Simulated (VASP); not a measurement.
# MoSe2 with AM05: from relaxation to properties, part 9 of 10

Aim: relax MoSe2 with AM05, compute its properties on that cell and hold them against experiment. The start is a cell from a database of measured crystal structures.

VASP 6.6.1, plane waves and PAW; the level of theory is named at each step.

Still holding for the runs below: Spin-orbit coupling is off here; it would split degenerate levels.

So far, gap on the k-mesh (eV): step 2 (full relaxation (AM05)) 1.22; step 8 (response to an electric field (AM05)) 1.26; step 9 (independent-particle dielectric function (AM05)) 1.19; step 10 (core-level energies (AM05)) 1.26; step 12 (starting orbitals for the hybrid) 1.20.

The database entry behind the starting cell has ideal inner coordinates that were not refined, so it need not match the best structure at ambient conditions.

### 13. Bands along the symmetry lines (HSE06)

This step: HSE06; plane waves and PAW (Mo_sv, Se) (VASP 6.6.1).

HSE06 mixes in a quarter of exact exchange at short range, at far higher cost; in semiconductors this cures much of the gap error, while metals seldom gain.

INCAR

```
SYSTEM = MoSe2
PREC = Accurate
ENCUT = 400
EDIFF = 1E-06
NELM = 100
ISMEAR = 0
SIGMA = 0.05
LREAL = .FALSE.
ALGO = Normal
LHFCALC = .TRUE.
AEXX = 0.25
GGA = PE
HFSCREEN = 0.2
LASPH = .TRUE.
NBANDS = 32
PRECFOCK = Fast
LORBIT = 11
LWAVE = .FALSE.
LCHARG = .FALSE.
KPAR = 2
```

POSCAR

```
MoSe2
1.0
    3.2649915246      0.0000000000      0.0000000000
   -1.6324957624      2.8275656034      0.0000000000
    0.0000000000      0.0000000000     13.7693062551
Mo Se
2 4
Direct
    0.3333333333      0.6666666667      0.2500000000
    0.6666666667      0.3333333333      0.7500000000
    0.3333333333      0.6666666667      0.6292567208
    0.6666666667      0.3333333333      0.1292567208
    0.3333333333      0.6666666667      0.8707432792
    0.6666666667      0.3333333333      0.3707432792
```

KPOINTS

```
Automatic mesh
0
Gamma
5 5 1
0 0 0
```

KPOINTS_OPT

```
Line mode
6
Line-mode
Reciprocal
  0.00000000   0.00000000   0.00000000 GAMMA
  0.50000000   0.00000000   0.00000000 M

  0.50000000   0.00000000   0.00000000 M
  0.33333333   0.33333333   0.00000000 K

  0.33333333   0.33333333   0.00000000 K
  0.00000000   0.00000000   0.00000000 GAMMA

  0.00000000   0.00000000   0.00000000 GAMMA
  0.00000000   0.00000000   0.50000000 A

  0.00000000   0.00000000   0.50000000 A
  0.50000000   0.00000000   0.50000000 L

  0.50000000   0.00000000   0.50000000 L
  0.33333333   0.33333333   0.50000000 H

  0.33333333   0.33333333   0.50000000 H
  0.00000000   0.00000000   0.50000000 A

  0.50000000   0.00000000   0.50000000 L
  0.50000000   0.00000000   0.00000000 M

  0.33333333   0.33333333   0.00000000 K
  0.33333333   0.33333333   0.50000000 H
```

The projector-augmented-wave data sets are Mo_sv and Se (PBE family, release 64).

The run starts from files that an earlier step left in the folder.

Command:

```
$ mpirun -np 4 vasp_std
```

The log of the run:

```text
[banner, memory and clock lines left out]
running    4 mpi-ranks, on    1 nodes
 distrk:  each k-point on    2 cores,    2 groups
 distr:  one band on    1 cores,    2 groups

 POSCAR found type information on POSCAR MoSe
 POSCAR found :  2 types and       6 ions
 LDA part: xc-table for (Slater+PW92), standard interpolation
 found WAVECAR, reading the header
 POSCAR, INCAR and KPOINTS ok, starting setup
 FFT: planning ... GRIDC
 FFT: planning ... GRID_SOFT
 FFT: planning ... GRID
 reading WAVECAR
 the WAVECAR file was read successfully
 initial charge from wavefunction
 entering main loop
       N       E                     dE             d eps       ncg     rms          rms(c)
DAV:   1    -0.482283313457E+02   -0.48228E+02   -0.16499E+00   320   0.752E+00    0.379E+00
DAV:   2    -0.481777938032E+02    0.50538E-01   -0.22467E-01   328   0.334E+00    0.225E+00
DAV:   3    -0.481891276444E+02   -0.11334E-01   -0.33362E-02   344   0.777E-01    0.130E+00
DAV:   4    -0.481844205600E+02    0.47071E-02   -0.14070E-02   328   0.721E-01    0.688E-01
DAV:   5    -0.481850074484E+02   -0.58689E-03   -0.27533E-03   392   0.234E-01    0.373E-01
DAV:   6    -0.481847496932E+02    0.25776E-03   -0.10356E-03   360   0.198E-01    0.220E-01
DAV:   7    -0.481847800500E+02   -0.30357E-04   -0.94385E-05   392   0.558E-02    0.116E-01
DAV:   8    -0.481847668681E+02    0.13182E-04   -0.65212E-05   352   0.491E-02    0.598E-02
DAV:   9    -0.481847690758E+02   -0.22078E-05   -0.70768E-06   328   0.148E-02    0.331E-02
DAV:  10    -0.481847695272E+02   -0.45138E-06   -0.34262E-06   272   0.104E-02
   1 F= -.48184770E+02 E0= -.48184770E+02  d E =-.174651E-16
 Start KPOINTS_OPT (optional k-point list driver)
k-point batch [1-5\54]
       N       E                     dE             ncg
DAV:   1    -0.590478276736E+03   -0.37074E+04      376
DAV:   2    -0.298906942954E+04   -0.23986E+04      392
DAV:   3    -0.318283166490E+04   -0.19376E+03      384
DAV:   4    -0.319269240857E+04   -0.98607E+01      400
DAV:   5    -0.319335068954E+04   -0.65828E+00      376
DAV:   6    -0.319340983674E+04   -0.59147E-01      392
DAV:   7    -0.319341523753E+04   -0.54008E-02      352
DAV:   8    -0.319341575344E+04   -0.51592E-03      336
DAV:   9    -0.319341580764E+04   -0.54192E-04      288
DAV:  10    -0.319341581366E+04   -0.60279E-05      264
DAV:  11    -0.319341581437E+04   -0.71050E-06      232
[...]
k-point batch [51-54\54]
       N       E                     dE             ncg
DAV:   1     0.122814501162E+04   -0.80819E+04      296
DAV:   2    -0.584799839989E+03   -0.18129E+04      296
DAV:   3    -0.737189193059E+03   -0.15239E+03      312
DAV:   4    -0.745144084605E+03   -0.79549E+01      288
DAV:   5    -0.745448283547E+03   -0.30420E+00      288
DAV:   6    -0.745468588586E+03   -0.20305E-01      288
DAV:   7    -0.745470238438E+03   -0.16499E-02      264
DAV:   8    -0.745470386286E+03   -0.14785E-03      256
DAV:   9    -0.745470399548E+03   -0.13262E-04      184
DAV:  10    -0.745470400736E+03   -0.11886E-05      192
DAV:  11    -0.745470400854E+03   -0.11801E-06      160
```

It took 30 min on 4 MPI ranks of Intel Xeon Platinum 8375C at 2.90GHz (Ice Lake), shared host; peak memory 1.1 GiB.

Parts of OUTCAR (step 13):

```text
   k-points           NKPTS =      5   k-points in BZ     NKDIM =     25   number of bands    NBANDS=     32

   NELECT =      52.0000    total number of electrons

  exchange ACFDT corr.  =         0.00000000  see jH, gK, PRB 81, 115126

 E-fermi :   5.4977

 k-point     1 :       0.0000    0.0000    0.0000
  band No.  band energies     occupation
    ...
     22       3.8493      2.00000
     23       3.8493      2.00000
     24       3.8607      2.00000
     25       4.2985      2.00000
     26       5.2157      2.00000
     27       8.7734      0.00000
     28       8.7734      0.00000
     29       8.8047      0.00000
     30       8.8047      0.00000
     31       9.0145      0.00000
    ...

 POSITION                                       TOTAL-FORCE (eV/Angst)
 -----------------------------------------------------------------------------------
     -0.00000      1.88504      3.44233        -0.000000      0.000000     -0.000000
      1.63250      0.94252     10.32698         0.000000     -0.000000     -0.000000
     -0.00000      1.88504      8.66443        -0.000000     -0.000000      0.152093
      1.63250      0.94252      1.77978        -0.000000     -0.000000      0.152093
     -0.00000      1.88504     11.98953         0.000000      0.000000     -0.152093
      1.63250      0.94252      5.10488        -0.000000      0.000000     -0.152093
 -----------------------------------------------------------------------------------
    total drift:                                0.000004      0.000003      0.000011

  FREE ENERGIE OF THE ION-ELECTRON SYSTEM (eV)
  ---------------------------------------------------
  free  energy   TOTEN  =       -48.1847695272 eV

  energy  without entropy=      -48.1847695272  energy(sigma->0) =      -48.18476953

[... 8 parts as in an earlier step ...]

[... 7 further parts left out ...]
```

The k-mesh is coarse for exact exchange; levels may shift by about 0.1 eV on a finer one.

This step gave:

```
SCF cycles                        : 10
free energy (TOTEN)               : -48.18 eV
Fermi energy                      : 5.498 eV
least gap on mesh and path        : 1.756 eV
least direct gap on mesh and path : 2.011 eV
least direct gap at k             : 0.3333, 0.3333, 0
```

Electronic bands along the path, in eV, zero at the valence-band top; v1 is the highest filled band, c1 the lowest empty one:

```csv
point,v4,v3,v2,v1,c1,c2,c3,c4
Γ,-1.37,-1.36,-0.92,0.00,3.56,3.56,3.61,3.64
0.60 of the way,-1.48,-1.43,-1.36,-1.23,2.10,2.62,2.72,2.78
M,-1.04,-1.01,-0.92,-0.81,2.50,2.53,2.86,3.11
0.40 of the way,-2.26,-2.26,-0.54,-0.43,2.41,2.53,3.06,3.28
K,-2.61,-2.61,-0.16,-0.04,1.97,1.97,2.82,3.53
0.60 of the way,-1.36,-1.03,-0.94,-0.86,1.99,2.65,2.71,2.83
Γ,-1.37,-1.36,-0.92,0.00,3.56,3.58,3.60,3.62
0.60 of the way,-1.37,-1.37,-0.51,-0.09,3.56,3.58,3.58,3.66
A,-1.38,-1.38,-0.25,-0.25,3.57,3.57,3.58,3.59
0.60 of the way,-1.46,-1.46,-1.27,-1.27,2.38,2.38,2.67,2.67
L,-1.02,-1.02,-0.87,-0.87,2.52,2.52,2.99,2.99
0.40 of the way,-2.29,-2.29,-0.48,-0.48,2.47,2.47,3.15,3.15
H,-2.67,-2.67,-0.11,-0.11,1.97,1.97,3.14,3.14
0.60 of the way,-1.25,-1.25,-0.88,-0.88,2.26,2.26,2.88,2.88
A,-1.38,-1.38,-0.25,-0.25,3.57,3.57,3.59,3.66
jump to L,-1.02,-1.02,-0.87,-0.87,2.52,2.52,2.99,2.99
0.60 of the way,-1.03,-1.01,-0.91,-0.82,2.51,2.53,2.88,3.08
M,-1.04,-1.01,-0.92,-0.81,2.50,2.53,2.86,3.11
jump to K,-2.61,-2.61,-0.16,-0.04,1.97,1.97,2.82,3.53
0.60 of the way,-2.65,-2.65,-0.14,-0.07,1.97,1.97,2.95,3.36
H,-2.67,-2.67,-0.11,-0.11,1.97,1.97,3.14,3.14
```

Of the projections kept (Mo, Se), the largest for each band there; the rest of the weight can lie on other orbitals:

```csv
point,v4,v3,v2,v1,c1,c2,c3,c4
Γ,Mo 0.64,Se 0.94,Mo 0.84,Mo 0.75,Se 0.59,Se 0.59,Se 0.60,Se 0.61
M,Mo 0.66,Mo 0.72,Se 0.83,Se 0.82,Mo 0.95,Mo 0.95,Mo 0.91,Mo 0.90
K,Se 0.62,Se 0.62,Mo 0.85,Mo 0.84,Mo 0.92,Mo 0.92,Mo 0.74,Mo 0.72
Γ,Mo 0.64,Se 0.94,Mo 0.84,Mo 0.75,Se 0.59,Se 0.59,Se 0.60,Se 0.60
A,Mo 0.64,Mo 0.64,Mo 0.71,Mo 0.71,Se 0.59,Se 0.59,Se 0.60,Se 0.60
L,Mo 0.69,Mo 0.69,Se 0.83,Se 0.83,Mo 0.95,Mo 0.95,Mo 0.91,Mo 0.91
```

Force by atom:

```csv
atom,x (eV/Å),y (eV/Å),z (eV/Å),size
Mo1,0.000,0.000,0.000,0.000
Mo2,0.000,0.000,0.000,0.000
Se3,0.000,0.000,0.152,0.152
Se4,0.000,0.000,0.152,0.152
Se5,0.000,0.000,-0.152,0.152
Se6,0.000,0.000,-0.152,0.152
```

The gap moves by +0.59 eV against AM05, which ran on another mesh.

### 14. Band structure (TB-mBJ)

This step: TB-mBJ; plane waves and PAW (Mo_sv, Se) (VASP 6.6.1).

Levels along the symmetry lines show where the bands peak and cross; KPOINTS_OPT computes them in the converged potential. TB-mBJ is a local potential fitted to gaps: it costs far less than a hybrid but gives no energy.

INCAR

```
SYSTEM = MoSe2
PREC = Accurate
ENCUT = 400
EDIFF = 1E-06
NELM = 150
ISMEAR = 0
SIGMA = 0.05
LREAL = .FALSE.
ALGO = Normal
METAGGA = MBJ
LASPH = .TRUE.
NBANDS = 42
LORBIT = 11
LWAVE = .FALSE.
LCHARG = .FALSE.
KPAR = 4
```

POSCAR is that of step 13.

KPOINTS

```
Automatic mesh
0
Gamma
8 8 2
0 0 0
```

Edit KPOINTS_OPT of step 13 so:

```diff
@@ -1,3 +1,3 @@
 Line mode
-6
+16
 Line-mode
```

Command:

```
$ mpirun -np 4 vasp_std
```

The log of the run:

```text
[banner, memory and clock lines left out]
running    4 mpi-ranks, on    1 nodes
 distrk:  each k-point on    1 cores,    4 groups
 distr:  one band on    1 cores,    1 groups

 POSCAR found type information on POSCAR MoSe
 POSCAR found :  2 types and       6 ions
 [... a notice as in an earlier step ...]

 LDA part: xc-table for (None), standard interpolation
 POSCAR, INCAR and KPOINTS ok, starting setup
 FFT: planning ... GRIDC
 FFT: planning ... GRID_SOFT
 FFT: planning ... GRID
 WAVECAR not read
 entering main loop
       N       E                     dE             d eps       ncg     rms          rms(c)
DAV:   1     0.125822304427E+04    0.12582E+04   -0.24881E+04  1904   0.938E+02
DAV:   2     0.877821565352E+03   -0.38040E+03   -0.36331E+03  2022   0.277E+02
DAV:   3     0.862175055083E+03   -0.15647E+02   -0.15403E+02  2044   0.511E+01
DAV:   4     0.861996801835E+03   -0.17825E+00   -0.17803E+00  1950   0.564E+00
DAV:   5     0.861995160004E+03   -0.16418E-02   -0.16416E-02  1966   0.559E-01    0.298E+01
DAV:   6     0.865366993350E+03    0.33718E+01   -0.31069E+01  1726   0.267E+01    0.157E+01
DAV:   7     0.865898875732E+03    0.53188E+00   -0.16129E+01  1680   0.236E+01    0.125E+01
DAV:   8     0.868502917783E+03    0.26040E+01   -0.18849E+01  1680   0.191E+01    0.678E+00
DAV:   9     0.868740962752E+03    0.23804E+00   -0.97841E+00  1680   0.156E+01    0.766E+00
DAV:  10     0.870611462474E+03    0.18705E+01   -0.98479E+00  1684   0.138E+01    0.293E+00
DAV:  11     0.870568212019E+03   -0.43250E-01   -0.43762E+00  1682   0.100E+01    0.343E+00
DAV:  12     0.871345108929E+03    0.77690E+00   -0.20885E+00  1688   0.630E+00    0.893E-01
DAV:  13     0.871116617049E+03   -0.22849E+00   -0.56899E-01  1688   0.341E+00    0.179E+00
DAV:  14     0.871295574442E+03    0.17896E+00   -0.12511E-01  1744   0.154E+00    0.159E+00
DAV:  15     0.871245755933E+03   -0.49819E-01   -0.46221E-02  1706   0.977E-01    0.212E+00
DAV:  16     0.871267798068E+03    0.22042E-01   -0.17590E-01  1770   0.202E+00    0.327E+00
DAV:  17     0.871489524421E+03    0.22173E+00   -0.69281E-02  1694   0.107E+00    0.270E+00
DAV:  18     0.871348949765E+03   -0.14057E+00   -0.23386E-02  1684   0.651E-01    0.305E+00
DAV:  19     0.871427123464E+03    0.78174E-01   -0.60909E-03  1708   0.345E-01    0.301E+00
DAV:  20     0.871246705560E+03   -0.18042E+00   -0.79230E-02  1700   0.127E+00    0.397E+00
DAV:  21     0.871399208181E+03    0.15250E+00   -0.34689E-02  1710   0.757E-01    0.393E+00
DAV:  22     0.871311333026E+03   -0.87875E-01   -0.94987E-03  1702   0.406E-01    0.422E+00
DAV:  23     0.871369332688E+03    0.58000E-01   -0.35149E-03  1748   0.270E-01    0.417E+00
DAV:  24     0.871406902385E+03    0.37570E-01   -0.88535E-03  1710   0.446E-01    0.389E+00
DAV:  25     0.871353284039E+03   -0.53618E-01   -0.27699E-03  1722   0.207E-01    0.393E+00
DAV:  26     0.871354219157E+03    0.93512E-03   -0.83321E-04  1724   0.127E-01    0.398E+00
DAV:  27     0.871344113516E+03   -0.10106E-01   -0.60877E-04  1818   0.108E-01    0.405E+00
DAV:  28     0.871379649546E+03    0.35536E-01   -0.15500E-03  1686   0.162E-01    0.393E+00
DAV:  29     0.871342267372E+03   -0.37382E-01   -0.79695E-04  1682   0.118E-01    0.401E+00
DAV:  30     0.871489794679E+03    0.14753E+00   -0.57620E-02  1684   0.105E+00    0.322E+00
[...]
DAV:  72     0.871514784523E+03   -0.59481E-04   -0.43885E-07   866   0.310E-03    0.320E-03
DAV:  73     0.871514800234E+03    0.15711E-04   -0.31910E-07   860   0.252E-03    0.427E-03
DAV:  74     0.871514675127E+03   -0.12511E-03   -0.83999E-07  1084   0.446E-03    0.110E-03
DAV:  75     0.871514655801E+03   -0.19326E-04   -0.51199E-07  1030   0.296E-03    0.163E-03
DAV:  76     0.871514603834E+03   -0.51967E-04   -0.14614E-07   840   0.177E-03    0.640E-04
DAV:  77     0.871514541410E+03   -0.62424E-04   -0.12981E-07   840   0.150E-03    0.381E-04
DAV:  78     0.871514522197E+03   -0.19213E-04   -0.24282E-08   840   0.612E-04    0.129E-04
DAV:  79     0.871514524471E+03    0.22737E-05   -0.80124E-09   840   0.381E-04    0.152E-04
DAV:  80     0.871514516331E+03   -0.81396E-05   -0.43484E-09   840   0.267E-04    0.220E-04
DAV:  81     0.871514514812E+03   -0.15194E-05   -0.93738E-10   840   0.129E-04    0.214E-04
DAV:  82     0.871514502343E+03   -0.12469E-04   -0.31762E-09   840   0.261E-04    0.342E-04
DAV:  83     0.871514502947E+03    0.60424E-06   -0.30067E-09   840   0.248E-04
   1 F= 0.87151450E+03 E0= 0.87151450E+03  d E =-.106975E-11
 Start KPOINTS_OPT (optional k-point list driver)
k-point batch [1-20\144]
       N       E                     dE             ncg
DAV:   1    -0.296062528536E+04   -0.22092E+05     1896
DAV:   2    -0.106803035166E+05   -0.77197E+04     2028
DAV:   3    -0.109941878105E+05   -0.31388E+03     2016
DAV:   4    -0.109978293038E+05   -0.36415E+01     1958
DAV:   5    -0.109978645142E+05   -0.35210E-01     1944
DAV:   6    -0.109978651374E+05   -0.62317E-03     2010
DAV:   7    -0.109978651532E+05   -0.15812E-04     1960
DAV:   8    -0.109978651537E+05   -0.45623E-06     1404
[...]
k-point batch [141-144\144]
       N       E                     dE             ncg
DAV:   1     0.281977691282E+05   -0.82682E+04      384
DAV:   2     0.267299398962E+05   -0.14678E+04      394
DAV:   3     0.266692156823E+05   -0.60724E+02      416
DAV:   4     0.266685282865E+05   -0.68740E+00      376
DAV:   5     0.266685224112E+05   -0.58753E-02      392
DAV:   6     0.266685223172E+05   -0.94006E-04      384
DAV:   7     0.266685223151E+05   -0.20417E-05      368
DAV:   8     0.266685223151E+05   -0.57036E-07      280
```

It took 4.5 min on 4 MPI ranks; peak memory 1.2 GiB; 18 min of CPU time.

From OUTCAR (step 14):

```text
   NELECT =      52.0000    total number of electrons

 E-fermi :   5.9092

 k-point     1 :       0.0000    0.0000    0.0000
  band No.  band energies     occupation
    ...
     22       4.3864      2.00000
     23       4.3864      2.00000
     24       4.4544      2.00000
     25       4.9739      2.00000
     26       5.6905      2.00000
     27       8.5894      0.00000
     28       8.5894      0.00000
     29       8.6180      0.00000
     30       8.6180      0.00000
     31       8.7847      0.00000
    ...

  Total      -28.8003241    -28.8003241    -37.9816834      0.0000000      0.0000000      0.0000000
  in kB     -362.9954237   -362.9954237   -478.7160447      0.0000000      0.0000000      0.0000000
  external PRESSURE =    -401.5689641 kB  Pullay stress =       0.0000000 kB

 POSITION                                       TOTAL-FORCE (eV/Angst)
 -----------------------------------------------------------------------------------
     -0.00000      1.88504      3.44233         0.000000      0.000000      0.000000
      1.63250      0.94252     10.32698        -0.000000     -0.000000      0.000000
     -0.00000      1.88504      8.66443         0.000000     -0.000000     -0.146684
      1.63250      0.94252      1.77978        -0.000000      0.000000     -0.146684
     -0.00000      1.88504     11.98953        -0.000000     -0.000000      0.146684
      1.63250      0.94252      5.10488         0.000000      0.000000      0.146684
 -----------------------------------------------------------------------------------
    total drift:                               -0.000000      0.000000     -0.000000

  FREE ENERGIE OF THE ION-ELECTRON SYSTEM (eV)
  ---------------------------------------------------
  free  energy   TOTEN  =       871.5145029471 eV

  energy  without entropy=      871.5145029471  energy(sigma->0) =      871.51450295

[... 9 parts as in an earlier step ...]

[... 8 further parts left out ...]
```

This functional is a potential without an energy, so its energies, forces and stress mean nothing and are not read.

This step gave:

- SCF cycles: 83
- bands: 42
- irreducible k-points: 20
- Fermi energy: 5.909 eV
- least gap on mesh and path: 1.375 eV
- least direct gap on mesh and path: 1.532 eV
- conduction bottom at k: 0.1778, 0.1778, 0

### Rerun: empty bands that hadn't converged along the path

The band run in step 13 has 32 bands, only 6 of them empty. An iterative solver converges its highest bands last, so on the path of KPOINTS_OPT the upper empty ones can be left too high. It shows where a point of the path comes twice with unlike levels, or where levels that symmetry makes equal are split.

Below, "first run" is the band run in step 13. The reruns have more bands, so that the tabulated ones lie well below the top. Each hybrid run starts from fresh semilocal orbitals, whose time isn't counted. Changes from the first run's INCAR to the rerun's:

```diff
-NBANDS = 32
+NBANDS = 56
-KPAR = 2
+KPAR = 4
```

KPAR sets how the ranks divide the work, and VASP may round the number of bands up to suit it. The runs side by side (c1 is the lowest empty band, counted from the valence top; where the path meets a point more than once, the visit that was furthest off is given):

| run | bands | level c4 at A (eV) | level c4 at Γ (eV) | level c3 at A (eV) | wall time |
| --- | --- | --- | --- | --- | --- |
| first run | 32 | 3.66 | 3.64 | 3.60 | 30 min on 4 ranks |
| the same again | 32 | 3.66 | 3.64 | 3.60 | 8.9 min on 8 ranks |
| test | 40 | 3.57 | 3.59 | 3.57 | 9.1 min on 8 ranks |
| rerun | 56 | 3.57 | 3.59 | 3.57 | 10 min on 16 ranks |

The last two rows agree within 0.01 eV, so the tabulated values have converged to about that. The first run was on 4 MPI ranks of Intel Xeon Platinum 8375C at 2.90GHz (Ice Lake), shared host. The later ones used another build of VASP 6.6.1, on AMD EPYC (Zen 3 and Zen 4) in virtual machines on shared hosts, so their times compare only roughly.

The level c4 at A goes from 3.66 to 3.57 eV, the level c4 at Γ goes from 3.64 to 3.59 eV and the level c3 at A goes from 3.60 to 3.57 eV. Over the whole path, the first run's four lowest empty bands were off by up to 13, 19, 31 and 88 meV, from c1 to c4. The tabulated levels of this run are uncertain by as much. Its gap holds to within 0.001 eV.

[end of part 9 of 10]

[Lines on the potential files, build, host, timing and source positions are cut from VASP's logs without a mark.]

[Logs are printed without paths, hosts, clocks, repeated set-up lines and the standing remarks that a program may print on its own settings, such as how far it seeks lower states.]

[Hosts, paths, dates, database ids (printed as entryN), source tags and the programs' standing remarks are cut or masked in the printed files.]

[In band tables of VASP the shares of atoms and orbitals are scaled to a sum of 1 inside the atoms' spheres.]
